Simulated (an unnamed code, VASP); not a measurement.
# Mo2C in two plane-wave programs, part 2 of 2

One calculation is typed for both programs; each brings its own data sets. How far apart do they land? The cell is taken from a series of runs on this material, whose earlier steps may have relaxed, scaled, displaced or heated it; both programs get it as it stands.

VASP 6.6.1 and the unnamed code.

So far: Set-up; VASP: zone-centre phonons, PBEsol.

**3. The unnamed code: zone-centre phonons, PBEsol**

Level of this step: the unnamed code beside VASP: Kohn-Sham DFT, plane waves, PBEsol (unnamed code).

The unnamed code runs on its PAW soft_1 files.

The same cell, functional, mesh and smearing now go to the unnamed code, which takes its cutoff from its data sets.

File input.yaml:

```yaml
crystal:
  lattice:
    - [3.0190969056, 0.0, 0.0]
    - [-1.5095484528, 2.5633476634, 0.0]
    - [0.0, 0.0, 28.6]
  atoms:
    - { symbol: C, position: [0.0, 0.0, 0.3496503497] }
    - { symbol: Mo, position: [0.3332650234, 0.6665300469, 0.3895777271] }
    - { symbol: Mo, position: [0.6667349766, 0.3334699531, 0.3097229723] }
  periodic: [true, true, false]
kpoints:
  mp_grid: { grid: [18, 18, 1] }
hamiltonian:
  xc: pbesol
  pseudopotentials: { kind: paw, paw: { folder: soft_1 }, xc_functional: pbe }
scf:
  occupations: { method: methfessel_paxton, width: 0.2 }
output:
  eigenvalues: true
phonons:
  method: dfpt
```

Command:

```console
$ dft run input.yaml --threads 4 --pin off --max-ram 16384MiB --backend cpu --events-out ev --progress --plain --runs-dir out
```

Numbers of over 12 decimals in the logs are rounded to 6 here.

Output:

```text
Warning: crystal.symmetry: narrowed to the stabiliser of the run's FFT grids — unitary ops 4 → 2. A phonons.method: dfpt run fills in the rows of the dynamical matrix that it does not solve by its symmetry operations, which is exact only for operations that map its FFT grids onto themselves: filled in by any other, the frequencies could depend on the order in which like atoms are typed, or, by more than the grids' own error, on where the crystal sits among the grids' points. Excluded: 2 operations. The run can therefore solve more perturbations, solve them on more k-points, or both, and cost more. [rest of the remark cut]
Engine: dft, aarch64-unknown-linux-gnu
Pseudopotentials: kind: paw
Pseudopotential: C, paw, valence charge 4, recommended cutoff 420 eV (normal), soft_1/C.paw
Pseudopotential: Mo, paw, valence charge 14, recommended cutoff 420 eV (normal), soft_1/Mo.paw
Functional definition: PBEsol
  exchange = pbesol_x
  correlation = pbesol_c
Crystal: 3 atoms, lattice volume = 221.335 Å³
Basis set: ecut = 420 eV, 4227 PW (Γ), exchange–correlation on 48×48×384 points (8 copies of the dense FFT grid, shifted against one another)
Bands: 20, of which v1, the nominal top of the filled ones, is band 16 counted from 1 (15 counted from 0)
Symmetry: 4 space group operations
k-points: 91 of 324 (irreducible under 2 space group operations, time reversal used)
Non-local potential: C, projectors of the file, l = 0: 2, l = 1: 2, l = 2: 1
Non-local potential: Mo, projectors of the file, l = 0: 3, l = 1: 2, l = 2: 2, l = 3: 1
PAW form: soft (Blöchl's): semilocal exchange-correlation on the pseudo side does not see the compensation charge
PAW frozen core: C, regenerated for the run's functional, and the local potential with it (the file was generated under x = pbe(κ = 0.804, μ = 0.219515), c = pbe(β = 0.066725))
PAW frozen core: Mo, regenerated for the run's functional, and the local potential with it (the file was generated under x = pbe(κ = 0.804, μ = 0.219515), c = pbe(β = 0.066725))
PAW one-centre angular grid: C, 110 points (default); XC on 64 Gauss nodes
PAW one-centre angular grid: Mo, 590 points (default); XC on 64 Gauss nodes
Initial density: superposition of atomic densities (neutral atoms: chi_scale 0, normalization atom)
Initial wavefunctions: pseudopotential atomic-orbital guess
Functional: x = pbesol(κ = 0.804, μ = 0.123457), c = pbesol(β = 0.046)
SCF iter   1: F=—  HF=-10044.279474 eV  |F-HF|=—  |Δ(HF+E_count)|=         —  Δρ=7.12e-2  dr2=2.22e1  ethr=3.10e-3  ⟨swp⟩=11.8  Hψ=33226  notcnv=0
automatic band count: the SCF goes on with 24 bands, as 20 were too few: they end inside the smearing window of the response
preconditioner: auto → LDOS  [metal: Δε(μ)=0.012 eV  Ē_g=9.227 eV  σ=0.200 eV  W_gap=0.05  n_scr=16 (ndim 8)  ℏωp=10.0 eV  f_vac=0.750  D(μ)=3.40/eV (n_scr^D=14)  β→1.0]
SCF iter   2: F=—  HF=-10039.715310 eV  |F-HF|=—  |Δ(HF+E_count)|=    4.56e0  S|Δr|=    0.00e0  Δρ=3.17e-2  dr2=2.77e0  ethr=3.10e-3  ⟨swp⟩=5.2  Hψ=7487  notcnv=0  defer=215
SCF iter   3: F=—  HF=-10039.182689 eV  |F-HF|=—  |Δ(HF+E_count)|=   5.33e-1  S|Δr|=    0.00e0  Δρ=7.99e-3  dr2=2.54e-1  ethr=3.10e-3  ⟨swp⟩=4.3  Hψ=6611  notcnv=0  defer=194
SCF iter   4: F=—  HF=-10039.115711 eV  |F-HF|=—  |Δ(HF+E_count)|=   6.70e-2  S|Δr|=    0.00e0  Δρ=1.97e-3  dr2=9.56e-3  ethr=7.94e-4  ⟨swp⟩=3.7  Hψ=5524  notcnv=0  defer=198
SCF iter   5: F=—  HF=-10039.115436 eV  |F-HF|=—  |Δ(HF+E_count)|=   2.75e-4  S|Δr|=    0.00e0  Δρ=4.28e-4  dr2=4.76e-4  ethr=2.99e-5  ⟨swp⟩=3.8  Hψ=4653  notcnv=0  defer=198
SCF iter   6: F=—  HF=-10039.115633 eV  |F-HF|=—  |Δ(HF+E_count)|=   1.97e-4  S|Δr|=    0.00e0  Δρ=1.12e-4  dr2=4.65e-5  ethr=1.49e-6  ⟨swp⟩=3.2  Hψ=3802  notcnv=0  defer=198
SCF iter   7: F=—  HF=-10039.115654 eV  |F-HF|=—  |Δ(HF+E_count)|=   2.10e-5  S|Δr|=    0.00e0  Δρ=2.55e-5  dr2=4.91e-6  ethr=1.45e-7  ⟨swp⟩=3.4  Hψ=3723  notcnv=0  defer=198
SCF iter   8: F=—  HF=-10039.115654 eV  |F-HF|=—  |Δ(HF+E_count)|=   2.58e-7  S|Δr|=    0.00e0  Δρ=1.20e-5  dr2=5.40e-7  ethr=1.53e-8  ⟨swp⟩=3.9  Hψ=4193  notcnv=0  defer=198
SCF iter   9: F=—  HF=-10039.115793 eV  |F-HF|=—  |Δ(HF+E_count)|=   1.40e-4  S|Δr|=    0.00e0  Δρ=3.45e-6  dr2=3.59e-8  ethr=1.69e-9  ⟨swp⟩=3.9  Hψ=4692  notcnv=0  defer=198
SCF iter  10: F=—  HF=-10039.115793 eV  |F-HF|=—  |Δ(HF+E_count)|=   2.56e-8  S|Δr|=    0.00e0  Δρ=6.37e-7  dr2=7.34e-10  ethr=1.12e-10  ⟨swp⟩=4.1  Hψ=4845  notcnv=0  defer=198
SCF iter  11: F=—  HF=-10039.115793 eV  |F-HF|=—  |Δ(HF+E_count)|=   4.76e-9  S|Δr|=    0.00e0  Δρ=2.30e-7  dr2=9.66e-11  ethr=2.29e-12  ⟨swp⟩=3.8  Hψ=4999  notcnv=0  defer=198
SCF iter  12: F=—  HF=-10039.115793 eV  |F-HF|=—  |Δ(HF+E_count)|=  5.69e-10  S|Δr|=    0.00e0  Δρ=5.05e-8  dr2=1.00e-11  ethr=1.00e-12  ⟨swp⟩=3.1  Hψ=3794  notcnv=0  defer=198
SCF iter  13: F=-10039.115793 eV  HF=-10039.115793 eV  |F-HF|=1.04e-10  |Δ(HF+E_count)|=  2.31e-10  S|Δr|=    0.00e0  Δρ=1.30e-8  dr2=4.24e-13  ethr=1.00e-12  ⟨swp⟩=25.2  Hψ=21057  notcnv=0
SCF 1 converged in 13 iterations: F = -10039.115793 eV  dr2 = 4.24e-13
  greatest PAW one-centre occupation: 0.999 electrons in one spin orbital (limit 2), on the Mo atom at site 2 (counted from 0), in its partial waves of l = 0
DFPT response loops at Γ: preconditioner auto → none (partly filled bands, converged f_vac=0.755); β = 0.50; Broyden in place of MSR1
SCF converged after 13 iterations
Stability not checked: this state was not tested for a lower state beside it, because cold or Methfessel-Paxton smearing, or corrected tetrahedra, fill the levels in a way that the test cannot read (fill_not_monotonic; see scf.lower_state_search)
Free energy (F): -10039.115793 eV
Harris-Foulkes:  -10039.115793 eV  (|F-HF|=1.04e-10)
Internal energy: -10039.114544 eV  (E = F + TS)
E sigma→0 (E₀):  -10039.115481 eV
Entropy (-TS):   -0.001250 eV (-0.417 meV/atom)
Fermi energy:    -4.915382 eV
Step filling:    the computed levels leave a gap of 0.0032 eV = 0.0 smearing widths at the electron count; against every level under it full and every level over it empty, smearing changes F+E_penalty+E_count by -0.692 meV and its σ→0 estimate by -0.380 meV
--- Per-component energies (eV) ---
  E_band       = -898.678649
  E_kinetic    = 930.540188
  E_local      = -71316.753719  (includes V_loc(G=0)·N_el)
  E_nonlocal   = 325.268174
  E_hartree    = 34992.819316
  E_xc         = -395.473073
  E_vxc        = -494.014628  (∫ρ·V_xc dr)
  E_paw        = -6404.715646  (= ΣΔE_a)
  E_vpaw       = -329.357484  (= ΣTr[D̂ρ^β])
  E_aug_tail   = 0.000122  (compensation charges beyond the density's cutoff)
  E_ewald      = 31828.760395
  E_core_change = 0.439700  (= ΣΔE_core)
  E_smearing   = -0.001250  (= −TS)
  E_closure    = -0.000000  (closes the sum)
  Σ components = -10039.115793   (vs F -10039.115793, Δ=0.00e0)
--- Band table (eV; the first three rows and the last of 91) ---
  k-point 0: bands = [... 12 lower, -6.8501, -6.5645, -6.2819, -5.6701, -5.6180, -4.8352, -4.7421, -3.6510, ... 4 higher]
  k-point 1: bands = [... 12 lower, -6.8379, -6.4955, -6.4771, -5.6826, -5.5550, -4.8754, -4.7873, -3.5809, ... 4 higher]
  k-point 2: bands = [... 12 lower, -6.9327, -6.7353, -6.2975, -5.9420, -5.4133, -4.9230, -4.7041, -3.4296, ... 4 higher]
  k-point 90: bands = [... 12 lower, -7.6974, -6.9361, -6.2467, -5.1357, -4.1455, -3.2649, -2.6047, -2.4356, ... 4 higher]
  ° read free of the cell's end (the report's vacuum.weakly_bound_levels)
--- Phonons (Γ-DFPT): 9 representative perturbations + reference, on 91 of 324 k-points (Σ response iterations 45) ---
  ASR residual: 3.081e-5 → 0.000e0 eV/Å²; symmetrization residual: 7.166e-6 eV/Å²
  The last average, over the group as it would stand without the narrowing to the FFT grids, took up to 1.737e-6 eV/Å² of the zone centre's force constants
  ASR residual per site (eV/Å²): 2.93e-5 3.07e-5 3.08e-5
  Γ frequencies (cm⁻¹): 0.00 0.00 0.00 157.50 172.62 240.26 629.37 643.24 675.88
  non-analytic LO–TO correction: not included (Born effective charges unavailable; polar crystals: no LO–TO splitting at Γ)
```

It took 1.8 min on 4 threads of Arm Neoverse V2, shared host; peak memory 1.6 GiB.

**4. Comparison**

Known differences besides the potentials themselves: the unnamed code cuts the interaction across the vacuum, VASP repeats the sheet with a dipole correction (LDIPOL); the cutoff is 420 eV in the unnamed code and 600 eV in VASP; the unnamed code makes its cores anew for this functional, VASP keeps those of its PBE data sets. Total energies have different zeros and are not compared.

Compared:

| quantity | unnamed code | VASP | difference |
| --- | --- | --- | --- |
| frequency 1 of the sorted lists (cm⁻¹) | 0.0 | -568.7 | +568.7 |

That frequency is where the two lists differ most. Here are all the zone-centre modes by rising frequency (cm⁻¹; imaginary ones negative). Three are rigid translations and should lie at zero:

| program | modes |
| --- | --- |
| unnamed code | 0.0, 0.0, 0.0, 157.5, 172.6, 240.3, 629.4, 643.2, 675.9 |
| VASP | -568.7, 0.0, 0.0, 157.8, 173.0, 241.3, 629.8, 662.2, 725.4 |

Not compared: the zone-centre modes one by one (VASP has an acoustic mode far from zero). Where the cell holds vacuum, a pressure given here is an average over it and none of the material.

**5. What came out**

```
difference in frequency 1 of the sorted lists (zone-centre phonons, PBEsol) : 569 cm⁻¹
```

What this shows: The difference in frequency 1 of the sorted lists is 569 cm⁻¹ (zone-centre phonons, PBEsol). What causes the difference of the zone-centre phonons, PBEsol pair stays open here. Such differences can come from data sets, numerical settings and the points named under the comparisons, not from the functional's error against experiment.

**Correction: the dipole correction in a response run**

The run discussed here is from an earlier part, so its input isn't shown above.

The input of VASP's phonon run of Mo2C at PBEsol combines linear response (IBRION = 8) with the dipole correction (LDIPOL). VASP doesn't warn of that, but in this version the combination can spoil the modes that move atoms along the normal. The modes show it: a free slab can be moved in any direction at no cost, so three of them must be zero, yet only two lie within 10 cm⁻¹ of zero.

The rerun leaves the dipole correction out. Changes to INCAR:

```diff
-LDIPOL = .TRUE.
-IDIPOL = 3
-DIPOL = 0.5 0.5 0.35
-LVHAR = .TRUE.
-KPAR = 2
+KPAR = 16
```

KPAR shares the k points among the ranks. The runs side by side:

| run | LDIPOL |
| --- | --- |
| first run | on |
| rerun | off |
| finite displacements | on |

The modes in cm⁻¹, with imaginary ones negative and each column sorted, so that a row need not be the same vibration throughout:

| no. | first run | rerun | finite displacements | unnamed code, unchanged |
| --- | --- | --- | --- | --- |
| 1 | -568.7 | -0.2 | -0.1 | 0.0 |
| 2 | 0.0 | 0.0 | 0.0 | 0.0 |
| 3 | 0.0 | 0.0 | 0.0 | 0.0 |
| 4 | 157.8 | 157.8 | 157.7 | 157.5 |
| 5 | 173.0 | 173.0 | 172.8 | 172.6 |
| 6 | 241.3 | 241.6 | 241.5 | 240.3 |
| 7 | 629.8 | 629.8 | 629.7 | 629.4 |
| 8 | 662.2 | 643.7 | 643.7 | 643.2 |
| 9 | 725.4 | 676.5 | 676.6 | 675.9 |

Finite displacements (IBRION = 6) are an independent check, and do work with the dipole correction. Row by row, the rerun and that check differ by at most 0.3 cm⁻¹. The first run was on 2 MPI ranks of Intel Xeon Platinum 8488C (Sapphire Rapids), shared host. The new runs used another build of VASP 6.6.1, on 16 MPI ranks of AMD EPYC (Zen 4) in a virtual machine, shared host.

Row by row, the first run and the rerun differ most at no. 1 (-568.7 against -0.2 cm⁻¹), no. 8 (662.2 against 643.7 cm⁻¹) and no. 9 (725.4 against 676.5 cm⁻¹). Row by row, the rerun and the unnamed code differ by at most 1.4 cm⁻¹. The new values replace the first ones. The other numbers above are still those of the first settings.

[Lines on the potential files, build, host, timing and source positions are cut from VASP's logs without a mark.]

[Logs are printed without paths, hosts, clocks, repeated set-up lines and the standing remarks that a program may print on its own settings, such as how far it seeks lower states.]

[Hosts, paths, dates, database ids (printed as entryN), source tags and the programs' standing remarks are cut or masked in the printed files.]

[VASP runs that did not converge can be left out without a line of their own.]
